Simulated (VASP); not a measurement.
# TePb in VASP: notebook

The runs below take TePb through dielectric tensor, with r2SCAN.

Everything below comes from runs of VASP 6.6.1. Logs are shortened: lines on timing, memory, paths and dates and some standing lists are left out, and cuts for length are marked.

### Step 1. The cell of the first run

It takes space group I4/mmm (No. 139, tetragonal). Conventional cell: a = 4.621 Å, b = 4.621 Å, c = 6.470 Å, α = 90.00°, β = 90.00°, γ = 90.00°. Within 4.3 Å of Pb (site symmetry 4/mmm) lie 6 Te at 3.24 to 3.27 Å. Within 4.3 Å of Te (site symmetry 4/mmm) lie 6 Pb at 3.24 to 3.27 Å.

### Step 2. Dielectric tensor, r2SCAN (uniaxial z strain -1.0%)

The input, INCAR:

```
  PREC = Accurate
  ENCUT = 520
  EDIFF = 1E-8
  ISMEAR = 0
  SIGMA = 0.01
  LREAL = False
  LASPH = True
  NELM = 80
  ALGO = Normal
  ISIF = 2
  LWAVE = False
  LCHARG = False
  METAGGA = R2SCAN
  LMIXTAU = True
  LCALCEPS = True
```

The input, KPOINTS:

```
regular mesh
0
Gamma
  6 6 6
```

The input, POSCAR:

```
TePb
1.0
    0.0000000000      3.2678368488      3.2351584803
    3.2678368488      0.0000000000      3.2351584803
    3.2678368488      3.2678368488      0.0000000000
Pb Te
1 1
Direct
    0.0000000000      0.0000000000      0.0000000000
    0.5000000000      0.5000000000      0.5000000000
```

Potentials or basis: VASP PAW PBE potentials, release 64 (Pb_d, Te).

Command:

```bash
$ cat potpaw_PBE.64/Pb_d/POTCAR potpaw_PBE.64/Te/POTCAR > POTCAR
$ mpirun -np 1 vasp_std > vasp.out
```

OUTCAR:

```text
PREC = Accurate
   ENCUT = 520
   EDIFF = 1E-8
   ISMEAR = 0
   LREAL = False
   LASPH = True
   NELM = 80
   ISIF = 2
   METAGGA = R2SCAN

 ion  position               nearest neighbor table
   1  0.000  0.000  0.000-   2 3.24   2 3.24   2 3.27   2 3.27   2 3.27   2 3.27
   2  0.500  0.500  0.500-   1 3.24   1 3.24   1 3.27   1 3.27   1 3.27   1 3.27

  LATTYP: Found a body centered tetragonal cell.
 ALAT       =     4.6214191912
 C/A-ratio  =     1.4000714267

  Lattice vectors:

 A1 = (   0.0000000000,  -3.2678368488,  -3.2351584803)
 A2 = (   0.0000000000,   3.2678368488,  -3.2351584803)
 A3 = (   3.2678368488,   0.0000000000,   3.2351584803)

Analysis of symmetry for initial positions (statically):
=====================================================================
 Subroutine PRICEL returns:
 Original cell was already a primitive cell.

 Routine SETGRP: Setting up the symmetry group for a
 body centered tetragonal supercell.

 Subroutine GETGRP returns: Found 16 space group operations
 (whereof 16 operations were pure point group operations)
 out of a pool of 16 trial point group operations.

The static configuration has the point symmetry D_4h.

Analysis of symmetry for dynamics (positions and initial velocities):
=====================================================================
 Subroutine PRICEL returns:
 Original cell was already a primitive cell.

 Routine SETGRP: Setting up the symmetry group for a
 body centered tetragonal supercell.

 Subroutine GETGRP returns: Found 16 space group operations
 (whereof 16 operations were pure point group operations)
 out of a pool of 16 trial point group operations.

The dynamic configuration has the point symmetry D_4h.

 Subroutine INISYM returns: Found 16 space group operations
 (whereof 16 operations are pure point group operations),
 and found     1 'primitive' translations

----------------------------------------------------------------------------------------

                                     Primitive cell

  volume of cell :      69.0949

  direct lattice vectors                    reciprocal lattice vectors
     0.000000000  3.267836849  3.235158480    -0.153006415  0.153006415  0.154551934
     3.267836849  0.000000000  3.235158480     0.153006415 -0.153006415  0.154551934
     3.267836849  3.267836849  0.000000000     0.153006415  0.153006415 -0.154551934

  length of vectors
     4.598370153  4.598370153  4.621419191     0.265910184  0.265910184  0.265910184

  position of ions in fractional coordinates (direct lattice)
     0.000000000  0.000000000  0.000000000
     0.500000000  0.500000000  0.500000000

  ion indices of the primitive-cell ions
   primitive index   ion index
                 1           1
                 2           2

----------------------------------------------------------------------------------------

 KPOINTS: regular mesh

Automatic generation of k-mesh.
 Grid dimensions read from file:
 generate k-points for:    6    6    6

 Generating k-lattice:

  Cartesian coordinates                     Fractional coordinates (reciprocal lattice)
    -0.025501069  0.025501069  0.025758656     0.166666667  0.000000000  0.000000000
     0.025501069 -0.025501069  0.025758656     0.000000000  0.166666667  0.000000000
     0.025501069  0.025501069 -0.025758656    -0.000000000 -0.000000000  0.166666667

  Length of vectors
     0.044318364  0.044318364  0.044318364

  Shift w.r.t. Gamma in fractional coordinates (k-lattice)
     0.000000000  0.000000000  0.000000000

 Subroutine IBZKPT returns following result:
 ===========================================

 Found     30 irreducible k-points:

[... 38 lines left out ...]
   ICHARG =      2    charge: 1-file 2-atom 10-const
   ISPIN  =      1    spin polarized calculation?
   LNONCOLLINEAR =      F non collinear calculations
   LSORBIT =      F    spin-orbit coupling
   LASPH  =      T    aspherical Exc in radial PAW
   ENCUT  =  520.0 eV  38.22 Ry    6.18 a.u.   8.55  8.55  8.59*2*pi/ulx,y,z
   NELM   =     80;   NELMIN=  2; NELMDL= -5     # of ELM steps
   EDIFF  = 0.1E-07   stopping-criterion for ELM
   LREAL  =      F    real-space projection
   EDIFFG = 0.1E-06   stopping-criterion for IOM
   NSW    =      0    number of steps for IOM
   IBRION =     -1    ionic relax: 0-MD 1-quasi-New 2-CG
   NFREE  =      0    steps in history (QN), initial steepest desc. (CG)
   ISIF   =      2    stress and relaxation
   ISYM   =      2    0-nonsym 1-usesym 2-fastsym
   POTIM  = 0.5000    time-step for ionic-motion
   TEBEG  =    0.0;   TEEND  =   0.0 temperature during run
   PSTRESS=    0.0 pullay stress
   NELECT =      20.0000    total number of electrons
   NUPDOWN=      -1.0000    fix difference up-down
   EMIN   =  10.00;   EMAX   =-10.00  energy-range for DOS
   EFERMI =   0.00;   METHOD = LEGACY
   ISMEAR =     0;   SIGMA  =   0.01  broadening in eV -4-tet -1-fermi 0-gaus
   EFERMI_NEDOS =   21; number of points for ismear=-14 and -15
   IALGO  =     38    algorithm
   IMIX   =      4    mixing-type and parameters
     AMIX     =   0.40;   BMIX     =  1.00
     AMIX_MAG =   1.60;   BMIX_MAG =  1.00
  volume/ion in A,a.u.               =      34.55       233.14
  Fermi-wavevector in a.u.,A,eV,Ry     =   1.082936  2.046452 15.956233  1.172750
  Thomas-Fermi vector in A             =   2.218990
   LORBIT       =      0    0 simple, 1 ext, 2 COOP (PROOUT), +10 PAW based schemes
   METAGGA = R2SCAN    functional components
   LHFCALC =     F    Hartree Fock is set to
   AEXX    =    0.0000 exact exchange contribution
   IVDW    =     0    specifies the selected vdW correction
   LEPSILON=     F    determine dielectric tensor
   LRPA    =     F    only Hartree local field effects (RPA)
   LRPA       =     F
 non-spin polarized calculation
 Gauss-broadening in eV      SIGMA  =   0.01
  energy-cutoff  :      520.00
  volume of cell :       69.09
 maximum number of plane-waves:      1877
 NGX is ok and might be reduce to    36
   NGX = 17   NGY = 17   NGZ = 17

 Total electronic dipole moment: p[elc]=(     0.00000    -0.00000     0.00000 ) |e| Angst

 Total electronic dipole moment: p[elc]=(     0.00005    -0.00000    -0.00000 ) |e| Angst

 number of electron      20.0000003 magnetization

 Free energy of the ion-electron system (eV)
  ---------------------------------------------------
  ext. energy  EPLUGINS =         0.00000000
  ---------------------------------------------------
  free energy    TOTEN  =       -82.70408755 eV

  energy without entropy =      -82.70408755  energy(sigma->0) =      -82.70408755

 E-fermi :   5.2586     XC(G=0):  -9.7009

 val. band max:        5.2020068855   @ k =   0.0000   0.0000  -0.5000
 cond. band min:   10000.0000000000   @ k =   0.0000   0.0000   0.0000
 fundamental gap:   9994.7979931145
 Fermi energy:         5.2585533282

 k-point     1 :       0.0000    0.0000    0.0000
  band No.  band energies     occupation
      1     -12.1376      2.00000
      2     -12.1330      2.00000
      3     -12.1277      2.00000
      4     -12.1241      2.00000
      5     -12.1241      2.00000
      6      -7.1107      2.00000
      7      -0.4957      2.00000
      8       3.7334      2.00000
      9       3.8361      2.00000
     10       3.8361      2.00000
     11   10000.0000      0.00000
     12   10000.0000      0.00000
     13   10000.0000      0.00000
     14   10000.0000      0.00000
[... 377 lines left out ...]
      1     -12.1846      2.00000
      2     -12.1299      2.00000
      3     -12.1282      2.00000
      4     -12.1088      2.00000
      5     -12.1032      2.00000
      6      -5.5146      2.00000
      7      -2.6241      2.00000
      8       1.3288      2.00000
      9       2.6828      2.00000
     10       2.8522      2.00000
     11   10000.0000      0.00000
     12   10000.0000      0.00000
     13   10000.0000      0.00000
     14   10000.0000      0.00000

 [... further k-points ...]

------------------------ aborting loop because EDIFF is reached ----------------------------------------

            Ionic dipole moment: p[ion]=(   -19.60702   -19.60702   -19.41095 ) |e| Angst

 Total electronic dipole moment: p[elc]=(     0.00063     0.00063     0.08289 ) |e| Angst

 MACROSCOPIC STATIC DIELECTRIC TENSOR (including local field effects)
 ------------------------------------------------------
          22.087753     0.000000     0.000000
           0.000000    22.087753     0.000000
          -0.000000    -0.000000    22.707393
 ------------------------------------------------------

 PIEZOELECTRIC TENSOR (including local field effects) (e Angst)
          XX          YY          ZZ          XY          YZ          ZX
  --------------------------------------------------------------------------------
  x     0.00000     0.00000     0.00000     0.00000     0.00000     0.00000
  y     0.00000     0.00000     0.00000     0.00000     0.00000     0.00000
  z     0.00000     0.00000     0.00000     0.00000     0.00000     0.00000

 PIEZOELECTRIC TENSOR (including local field effects) (C/m^2)
          XX          YY          ZZ          XY          YZ          ZX
  --------------------------------------------------------------------------------
  x     0.00000     0.00000     0.00000     0.00000     0.00000     0.00000
  y     0.00000     0.00000     0.00000     0.00000     0.00000     0.00000
  z     0.00000     0.00000     0.00000     0.00000     0.00000     0.00000

 BORN EFFECTIVE CHARGES (including local field effects) (in |e|, cummulative output)
 ---------------------------------------------------------------------------------
 ion    1
    1     5.58218     0.00000    -0.00000
    2    -0.00000     5.58218     0.00000
    3    -0.00000    -0.00000     5.81235
 ion    2
    1    -5.58218    -0.00000     0.00000
    2     0.00000    -5.58218     0.00000
    3     0.00000     0.00000    -5.81235

  FORCE on cell =-STRESS in cart. coord.  units (eV):
  Direction    XX          YY          ZZ          XY          YZ          ZX
  --------------------------------------------------------------------------------------
  -------------------------------------------------------------------------------------
  Total        0.0209561      0.0209561      0.5199495      0.0000000      0.0000000     -0.0000000
  in kB        0.4859321      0.4859321     12.0566166      0.0000000      0.0000000     -0.0000000
  external PRESSURE =       4.3428269 kB  Pullay stress =       0.0000000 kB

 VOLUME and BASIS-vectors are now :
 -----------------------------------------------------------------------------
  energy-cutoff  :      520.00
  volume of cell :       69.09
      direct lattice vectors                 reciprocal lattice vectors
     0.000000000  3.267836849  3.235158480    -0.153006415  0.153006415  0.154551934
     3.267836849  0.000000000  3.235158480     0.153006415 -0.153006415  0.154551934
     3.267836849  3.267836849  0.000000000     0.153006415  0.153006415 -0.154551934

 POSITION                                       TOTAL-FORCE (eV/Angst)
 -----------------------------------------------------------------------------------
      0.00000      0.00000      0.00000         0.000000      0.000000      0.000000
      3.26784      3.26784      3.23516         0.000000      0.000000      0.000000
 -----------------------------------------------------------------------------------
    total drift:                               -0.000000      0.000000      0.000000

  FREE ENERGIE OF THE ION-ELECTRON SYSTEM (eV)
  ---------------------------------------------------
  free  energy   TOTEN  =       -82.7040875502 eV

  energy  without entropy=      -82.7040875502  energy(sigma->0) =      -82.70408755
```

Run time: 63 min. Hardware: 1 thread of Intel Xeon Platinum 8488C (Sapphire Rapids), shared host; peak memory 0.59 GiB.

What came out:

```yaml
Band_gap_on_the_k_mesh: 1.07 eV
Electronic_dielectric_tensor_diagonal: 22.09, 22.09, 22.71
Born_charges_mean_of_the_diagonal: Pb +5.66; Te -5.66 e
```

Electronic dielectric tensor:
```
22.09  0.00  0.00
 0.00 22.09  0.00
 0.00  0.00 22.71
```

Born effective charge tensors (e):
atom 1, Pb
```
5.58 0.00 0.00
0.00 5.58 0.00
0.00 0.00 5.81
```
atom 2, Te
```
-5.58  0.00  0.00
 0.00 -5.58  0.00
 0.00  0.00 -5.81
```

Dipole moments of the cell (e·Å, modulo the quantum; the electronic one includes what the last applied field induces): ionic -19.607, -19.607, -19.411; electronic 0.001, 0.001, 0.083

Caveat: the cell differs from its parent crystal (uniaxial z strain -1.0%); the PAW data sets were made with another functional, which shifts forces and pressure a little; spin-orbit coupling is left out, which moves the levels of the heavy elements. A k mesh can miss the band edges.

(Part 1 of 2 ends here.)

Where the log of VASP gives a gap of about 10000 eV, its empty bands hold a placeholder energy. The results here don't use that gap.

A closer look at the VASP input:

The output of one of the VASP runs behind these results (TePb, r2SCAN, 6×6×6 mesh) holds a warning:

```
One or more components of EFIELD_PEAD are too large for comfort. In
all probability, you are too near to the onset of Zener tunneling.
Possible SOLUTIONS:
) Choose a smaller electric field.
) Use a less dense grid of k-points.
```

The finite field is too strong for this gap and k mesh. Near the onset of Zener tunnelling the polarised state is no longer stable, and the response needn't be linear. A weaker field also needs a tight EDIFF, as the signal shrinks with it.

So the calculation was run again with this line in the INCAR, all else as before:

```
EFIELD_PEAD = 0.002 0.002 0.002
```

The warning no longer appears.

|  | first run | second run |
| --- | --- | --- |
| electronic dielectric constant, mean of the diagonal | 22.29 | 22.25 |
| largest Born charge in size, mean of the diagonal (e) | 5.66 | 5.71 |

With the change the largest Born charge rises by 0.05 e. The weaker field's signal is nearer the noise of the electronic convergence, so the difference is a guide to the uncertainty rather than a correction.

Both runs used VASP 6.6.1, the later one in a build with local bug fixes that don't change this comparison. The second took 24 min on one core of an Intel Xeon 6975P-C, on a shared host.
